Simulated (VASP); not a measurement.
# Si (P6/mmm) in VASP: a series of runs

The runs below take Si through single point, relaxation of cell and atoms, with PBE.

All numbers are computed with VASP 6.6.1; they aren't measurements. Logs are shortened: lines on timing, memory, paths and dates and some standing lists are left out, and cuts for length are marked.

### 1 The cell of the first run

The structure is hexagonal, space group P6/mmm (No. 191). The conventional cell has a = 4.426 Å, b = 4.426 Å, c = 2.609 Å, α = 90.00°, β = 90.00°, γ = 120.00°. Si (site symmetry 6/mmm) has 14 Si at 2.61 to 2.87 Å within 3.4 Å. Si (site symmetry -6m2) has 11 Si at 2.56 to 2.87 Å within 3.4 Å.

This isn't the form of Si at room conditions, which is diamond.

### 2 Single point, PBE

File INCAR:

```
ALGO = Normal
EDIFF = 1E-6
ENCUT = 500
GGA = PE
GGA_COMPAT = F
ISIF = 2
ISMEAR = 0
LASPH = T
LCHARG = T
LELF = T
LREAL = F
LVHAR = T
LWAVE = F
NBANDS = 21
NELM = 120
PREC = Accurate
SIGMA = 0.1
```

File KPOINTS:

```
k-points
0
Gamma
  12 12 8
```

File POSCAR:

```
Si
1.0
    2.2131439266     -3.8332777254      0.0000000000
   -4.4262878533      0.0000000000      0.0000000000
    0.0000000000      0.0000000000     -5.2178359546
Si
6
Direct
    0.0000000000      1.0000000000      0.5000000000
    0.0000000000      1.0000000000      0.0000000000
    0.3333333333      0.6666666667      0.2500000000
    0.3333333333      0.6666666667      0.7500000000
    0.6666666667      0.3333333333      0.2500000000
    0.6666666667      0.3333333333      0.7500000000
```

Potentials or basis: VASP PAW PBE potentials, release 64 (Si).

Started as:

```bash
$ cat potpaw_PBE.64/Si/POTCAR > POTCAR
$ mpirun -np 1 vasp_std > vasp.out
```

OUTCAR:

```text
EDIFF = 1E-6
   ENCUT = 500
   GGA = PE
   ISIF = 2
   ISMEAR = 0
   LASPH = T
   LREAL = F
   NELM = 120
   PREC = Accurate

 ion  position               nearest neighbor table
   1  0.000  0.000  0.500-   2 2.61   2 2.61   4 2.87   5 2.87   6 2.87   3 2.87   5 2.87   6 2.87
                             3 2.87   4 2.87   5 2.87   6 2.87   3 2.87   4 2.87
   2  0.000  0.000  0.000-   1 2.61   1 2.61   4 2.87   5 2.87   6 2.87   3 2.87   5 2.87   6 2.87
                             3 2.87   4 2.87   5 2.87   6 2.87   3 2.87   4 2.87
   3  0.333  0.667  0.250-   5 2.56   5 2.56   5 2.56   4 2.61   4 2.61   1 2.87   2 2.87   2 2.87
                             1 2.87   2 2.87   1 2.87
   4  0.333  0.667  0.750-   6 2.56   6 2.56   6 2.56   3 2.61   3 2.61   1 2.87   2 2.87   2 2.87
                             1 2.87   2 2.87   1 2.87
   5  0.667  0.333  0.250-   3 2.56   3 2.56   3 2.56   6 2.61   6 2.61   1 2.87   2 2.87   1 2.87
                             2 2.87   1 2.87   2 2.87
   6  0.667  0.333  0.750-   4 2.56   4 2.56   4 2.56   5 2.61   5 2.61   1 2.87   2 2.87   1 2.87
                             2 2.87   1 2.87   2 2.87

  LATTYP: Found a hexagonal cell.
 ALAT       =     4.4262878533
 C/A-ratio  =     1.1788288804

  Lattice vectors:

 A1 = (   2.2131439266,  -3.8332777254,   0.0000000000)
 A2 = (  -4.4262878533,   0.0000000000,   0.0000000000)
 A3 = (   0.0000000000,   0.0000000000,  -5.2178359546)

Analysis of symmetry for initial positions (statically):
=====================================================================
 Subroutine PRICEL returns following result:

  LATTYP: Found a hexagonal cell.
 ALAT       =     4.4262878533
 C/A-ratio  =     0.5894144402

  Lattice vectors:

 A1 = (   2.2131439266,  -3.8332777254,   0.0000000000)
 A2 = (  -4.4262878533,   0.0000000000,   0.0000000000)
 A3 = (   0.0000000000,   0.0000000000,  -2.6089179773)

   2 primitive cells build up your supercell.

 Routine SETGRP: Setting up the symmetry group for a
 hexagonal supercell.

 Subroutine GETGRP returns: Found 24 space group operations
 (whereof 24 operations were pure point group operations)
 out of a pool of 24 trial point group operations.

The static configuration has the point symmetry D_6h.

Analysis of symmetry for dynamics (positions and initial velocities):
=====================================================================
 Subroutine PRICEL returns following result:

  LATTYP: Found a hexagonal cell.
 ALAT       =     4.4262878533
 C/A-ratio  =     0.5894144402

  Lattice vectors:

 A1 = (   2.2131439266,  -3.8332777254,   0.0000000000)
 A2 = (  -4.4262878533,   0.0000000000,   0.0000000000)
 A3 = (   0.0000000000,   0.0000000000,  -2.6089179773)

   2 primitive cells build up your supercell.

 Routine SETGRP: Setting up the symmetry group for a
 hexagonal supercell.

 Subroutine GETGRP returns: Found 24 space group operations
 (whereof 24 operations were pure point group operations)
 out of a pool of 24 trial point group operations.

The dynamic configuration has the point symmetry D_6h.

 Subroutine INISYM returns: Found 24 space group operations
 (whereof 24 operations are pure point group operations),
 and found     2 'primitive' translations

----------------------------------------------------------------------------------------

                                     Primitive cell

  volume of cell :      44.2660

  direct lattice vectors                    reciprocal lattice vectors
     2.213143927 -3.833277725  0.000000000     0.000000000 -0.260873350  0.000000000
    -4.426287853  0.000000000  0.000000000    -0.225922948 -0.130436675  0.000000000
     0.000000000  0.000000000 -2.608917977     0.000000000  0.000000000 -0.383300667

  length of vectors
     4.426287853  4.426287853  2.608917977     0.260873350  0.260873350  0.383300667

  position of ions in fractional coordinates (direct lattice)
     0.000000000  0.000000000  0.000000000
     0.333333333  0.666666667  0.500000000
     0.666666667  0.333333333  0.500000000

  ion indices of the primitive-cell ions
   primitive index   ion index
                 1           1
                 2           3
                 3           5

----------------------------------------------------------------------------------------

 KPOINTS: k-points

Automatic generation of k-mesh.
 Grid dimensions read from file:
 generate k-points for:   12   12    8

 Generating k-lattice:

  Cartesian coordinates                     Fractional coordinates (reciprocal lattice)
     0.000000000 -0.021739446  0.000000000     0.083333333  0.000000000  0.000000000
    -0.018826912 -0.010869723  0.000000000     0.000000000  0.083333333  0.000000000
     0.000000000  0.000000000 -0.023956292     0.000000000  0.000000000  0.125000000

  Length of vectors
     0.021739446  0.021739446  0.023956292

  Shift w.r.t. Gamma in fractional coordinates (k-lattice)
     0.000000000  0.000000000  0.000000000

 Subroutine IBZKPT returns following result:
 ===========================================

 Found     95 irreducible k-points:

 Following reciprocal coordinates:
            Coordinates               Weight
  0.000000  0.000000  0.000000      1.000000
  0.083333  0.000000  0.000000      6.000000
  0.166667  0.000000  0.000000      6.000000
  0.250000  0.000000  0.000000      6.000000
  0.333333  0.000000  0.000000      6.000000
  0.416667  0.000000  0.000000      6.000000
[... 16 lines left out ...]
  0.250000  0.000000  0.125000     12.000000
  0.333333  0.000000  0.125000     12.000000
 [... further k-points ...]
   k-points           NKPTS =     95   k-points in BZ     NKDIM =     95   number of bands    NBANDS=     21
   number of dos      NEDOS =    301   number of ions     NIONS =      6
   total plane-waves  NPLWV =  40960
   dimension x,y,z NGX =    32 NGY =   32 NGZ =   40
   dimension x,y,z NGXF=    64 NGYF=   64 NGZF=   80
   ions per type =               6
   NGX,Y,Z   is equivalent  to a cutoff of  12.02, 12.02, 12.74 a.u.
   NGXF,Y,Z  is equivalent  to a cutoff of  24.04, 24.04, 25.49 a.u.
 SYSTEM =  unknown system
   PREC   = accura    normal or accurate (medium, high low for compatibility)
   ISTART =      0    job   : 0-new  1-cont  2-samecut
   ICHARG =      2    charge: 1-file 2-atom 10-const
   ISPIN  =      1    spin polarized calculation?
   LNONCOLLINEAR =      F non collinear calculations
   LSORBIT =      F    spin-orbit coupling
   LASPH  =      T    aspherical Exc in radial PAW
   ENCUT  =  500.0 eV  36.75 Ry    6.06 a.u.   8.07  8.07  9.51*2*pi/ulx,y,z
   NELM   =    120;   NELMIN=  2; NELMDL= -5     # of ELM steps
   EDIFF  = 0.1E-05   stopping-criterion for ELM
   LREAL  =      F    real-space projection
   EDIFFG = 0.1E-04   stopping-criterion for IOM
   NSW    =      0    number of steps for IOM
   IBRION =     -1    ionic relax: 0-MD 1-quasi-New 2-CG
   NFREE  =      0    steps in history (QN), initial steepest desc. (CG)
   ISIF   =      2    stress and relaxation
   ISYM   =      2    0-nonsym 1-usesym 2-fastsym
   POTIM  = 0.5000    time-step for ionic-motion
   TEBEG  =    0.0;   TEEND  =   0.0 temperature during run
   PSTRESS=    0.0 pullay stress
   NELECT =      24.0000    total number of electrons
   NUPDOWN=      -1.0000    fix difference up-down
   EMIN   =  10.00;   EMAX   =-10.00  energy-range for DOS
   EFERMI =   0.00;   METHOD = LEGACY
   ISMEAR =     0;   SIGMA  =   0.10  broadening in eV -4-tet -1-fermi 0-gaus
   EFERMI_NEDOS =   21; number of points for ismear=-14 and -15
   IALGO  =     38    algorithm
   IMIX   =      4    mixing-type and parameters
     AMIX     =   0.40;   BMIX     =  1.00
     AMIX_MAG =   1.60;   BMIX_MAG =  1.00
  volume/ion in A,a.u.               =      14.76        99.57
  Fermi-wavevector in a.u.,A,eV,Ry     =   1.059526  2.002215 15.273849  1.122596
  Thomas-Fermi vector in A             =   2.194875
   LORBIT       =      0    0 simple, 1 ext, 2 COOP (PROOUT), +10 PAW based schemes
   GGA     = PE    functional components
   LHFCALC =     F    Hartree Fock is set to
   AEXX    =    0.0000 exact exchange contribution
   IVDW    =     0    specifies the selected vdW correction
   LEPSILON=     F    determine dielectric tensor
   LRPA    =     F    only Hartree local field effects (RPA)
 non-spin polarized calculation
 Gauss-broadening in eV      SIGMA  =   0.10
  energy-cutoff  :      500.00
  volume of cell :       88.53
 maximum number of plane-waves:      2264
   NGX = 17   NGY = 17   NGZ = 19

 number of electron      23.9999999 magnetization

 Free energy of the ion-electron system (eV)
  ---------------------------------------------------
  ext. energy  EPLUGINS =         0.00000000
  ---------------------------------------------------
  free energy    TOTEN  =       -29.53178997 eV

  energy without entropy =      -29.51862181  energy(sigma->0) =      -29.52520589

 E-fermi :   9.8052     XC(G=0): -11.1061

 val. band max:        9.8040476750   @ k =   0.4167   0.0833   0.0000
 cond. band min:       9.8215325709   @ k =   0.1667   0.0000   0.5000
 fundamental gap:      0.0174848959
 Fermi energy:         9.8052012461

 k-point     1 :       0.0000    0.0000    0.0000
  band No.  band energies     occupation
      1      -4.3699      2.00000
      2       0.4442      2.00000
      3       1.3940      2.00000
      4       4.6805      2.00000
      5       4.8834      2.00000
      6       5.5038      2.00000
[... 13 lines left out ...]
     20      12.6122      0.00000
     21      12.6122      0.00000

 k-point     2 :       0.0833    0.0000    0.0000
  band No.  band energies     occupation
      1      -4.3013      2.00000
      2       0.5115      2.00000
      3       1.4603      2.00000
      4       3.7198      2.00000
      5       4.2653      2.00000
      6       4.8411      2.00000
[... 13 lines left out ...]
     20      12.9573      0.00000
     21      13.2696      0.00000
[... 487 lines left out ...]
      5       3.3098      2.00000
      6       3.8789      2.00000
[... 13 lines left out ...]
     20      14.5727      0.00000
     21      15.4509      0.00000

 k-point    24 :       0.3333    0.0000    0.1250
  band No.  band energies     occupation
      1      -3.1921      2.00000
      2       0.0552      2.00000
      3       0.6863      2.00000
      4       2.9784      2.00000
      5       3.4226      2.00000
      6       3.5534      2.00000
[... 13 lines left out ...]
     20      15.2211      0.00000
     21      15.7154      0.00000

 [... further k-points ...]

------------------------ aborting loop because EDIFF is reached ----------------------------------------

  FORCE on cell =-STRESS in cart. coord.  units (eV):
  Direction    XX          YY          ZZ          XY          YZ          ZX
  --------------------------------------------------------------------------------------
  -------------------------------------------------------------------------------------
  Total       -0.0082968     -0.0082968     -0.0263200     -0.0000000      0.0000000      0.0000000
  in kB       -0.1501476     -0.1501476     -0.4763170     -0.0000000      0.0000000      0.0000000
  external PRESSURE =      -0.2588707 kB  Pullay stress =       0.0000000 kB

 VOLUME and BASIS-vectors are now :
 -----------------------------------------------------------------------------
  energy-cutoff  :      500.00
  volume of cell :       88.53
      direct lattice vectors                 reciprocal lattice vectors
     2.213143927 -3.833277725  0.000000000     0.000000000 -0.260873350  0.000000000
    -4.426287853  0.000000000  0.000000000    -0.225922948 -0.130436675  0.000000000
     0.000000000  0.000000000 -5.217835955     0.000000000  0.000000000 -0.191650333

 POSITION                                       TOTAL-FORCE (eV/Angst)
 -----------------------------------------------------------------------------------
      0.00000      0.00000     -2.60892        -0.000000     -0.000000      0.000000
      0.00000      0.00000      0.00000        -0.000000     -0.000000      0.000000
     -2.21314     -1.27776     -1.30446         0.000000      0.000000      0.000000
     -2.21314     -1.27776     -3.91338        -0.000000     -0.000000      0.000000
      0.00000     -2.55552     -1.30446         0.000000     -0.000000     -0.000000
      0.00000     -2.55552     -3.91338         0.000000      0.000000     -0.000000
 -----------------------------------------------------------------------------------
    total drift:                               -0.000000      0.000000     -0.000000

  FREE ENERGIE OF THE ION-ELECTRON SYSTEM (eV)
  ---------------------------------------------------
  free  energy   TOTEN  =       -29.5317899693 eV

  energy  without entropy=      -29.5186218149  energy(sigma->0) =      -29.52520589
```

Wall time 74 s (1 thread of Intel Xeon 8259CL, shared host); peak memory 0.25 GiB.

What came out:

| Quantity | Value |
| --- | --- |
| Free energy | -29.5318 eV |
| Pressure | 0.0 GPa |
| Band gap on the k mesh | zero (bands 12 and 13 overlap by 4.54 eV) |

### 3 Relaxation of cell and atoms, PBE

File INCAR:

```
SYSTEM = Si
PREC     = Accurate       ! precision mode
ENCUT    = 500            ! plane-wave cutoff, eV
EDIFF    = 1E-7           ! SCF threshold, eV
ISMEAR   = 0              ! smearing method
SIGMA    = 0.1            ! smearing width, eV
LREAL    = .False.        ! projectors in reciprocal space
LASPH    = .True.         ! aspherical terms in the spheres
NELM     = 120            ! most SCF steps
ALGO     = Normal         ! electronic algorithm
ISIF     = 3              ! what is computed and relaxed
LWAVE    = .False.        ! write WAVECAR
LCHARG   = .False.        ! write CHGCAR
GGA      = PE             ! functional
IBRION   = 2              ! ionic algorithm
NSW      = 80             ! ionic steps
EDIFFG   = -0.015         ! ionic threshold
GGA_COMPAT= .False.      
NELMIN   = 4
```

File KPOINTS:

```
regular mesh
0
Gamma
  12 12 8
  0 0 0
```

POSCAR is that of step 2.

Potentials or basis: VASP PAW PBE potentials, release 64 (Si).

Started as:

```bash
$ cat potpaw_PBE.64/Si/POTCAR > POTCAR
$ mpirun -np 1 vasp_std > vasp.out
```

It took 70 s on 1 thread of Intel Xeon 8259CL, shared host; peak memory 0.24 GiB.

The run converged. Its results:

```yaml
Free_energy: -29.5318 eV
Pressure_after_relaxing: 0.0 GPa
```

Final structure:
```
Si
1.0
     2.21314   -3.83328    0.00000
    -4.42629    0.00000    0.00000
     0.00000    0.00000   -5.21784
Si
6
Direct
  0.00000 0.00000 0.50000
  0.00000 0.00000 0.00000
  0.33333 0.66667 0.25000
  0.33333 0.66667 0.75000
  0.66667 0.33333 0.25000
  0.66667 0.33333 0.75000
```

Levels at points of the mesh, in eV from the Fermi level:
| k point | band 9 | band 10 | band 11 | band 12 | band 13 | band 14 | band 15 | band 16 |
| --- | --- | --- | --- | --- | --- | --- | --- | --- |
| (0.00, 0.00, 0.00) | -4.19 | -0.74 | -0.74 | -0.61 | -0.54 | 0.29 | 0.82 | 0.82 |
| (0.50, 0.00, 0.00) | -2.35 | -2.23 | -1.94 | -0.73 | 1.97 | 2.17 | 2.49 | 2.86 |
| (0.00, 0.00, 0.50) | -3.12 | -3.12 | -2.92 | -2.92 | -2.92 | -2.92 | -2.44 | -2.44 |
| (0.50, 0.00, 0.50) | -0.24 | -0.24 | -0.20 | -0.20 | 2.73 | 2.73 | 3.01 | 3.01 |

Caveat: the highest band isn't always empty, so the run may have too few bands.

The «fundamental gap» in VASP's log is the distance between the sampled levels on either side of the Fermi energy, which even a metal has on a finite mesh.

Refining the calculation:

There is a warning in the output of one of the VASP runs behind these results (Si, PBE, 12×12×8 mesh):

```
Your highest band is occupied at some k-points! Unless you are
performing a calculation for an insulator or semiconductor, without
unoccupied bands, you have included TOO FEW BANDS!! Please increase
the parameter NBANDS in file INCAR to ensure that the highest band
is unoccupied at all k-points. It is always recommended to include
a few unoccupied bands to accelerate the convergence of
molecular-dynamics runs (even for insulators or semiconductors),
since the presence of unoccupied bands improves wavefunction
prediction and helps to suppress 'band-crossings'.
```

With 16 bands the highest one wasn't always empty. A run without an empty band can't tell whether further states should be occupied, and if they should, its results are off.

So the calculation was run again with this line in the INCAR, and nothing else changed:

```
NBANDS = 23
```

The warning no longer appears.

|  | first run | second run |
| --- | --- | --- |
| energy per atom, σ → 0 (eV) | -4.9209 | -4.9209 |
| relaxed volume per atom (Å³) | 14.76 | 14.76 |
| relaxed length of the first cell vector (Å) | 4.426 | 4.426 |
| relaxed length of the third cell vector (Å) | 5.218 | 5.218 |

Here the values hardly move, which could only be known by checking. The table's cell vectors are those of the input file, which needn't be the axes named or drawn above.

Both runs used VASP 6.6.1, the later one in a build with local bug fixes. The second took 113 s on one core of an Intel Xeon Platinum 8259CL, on a shared host.
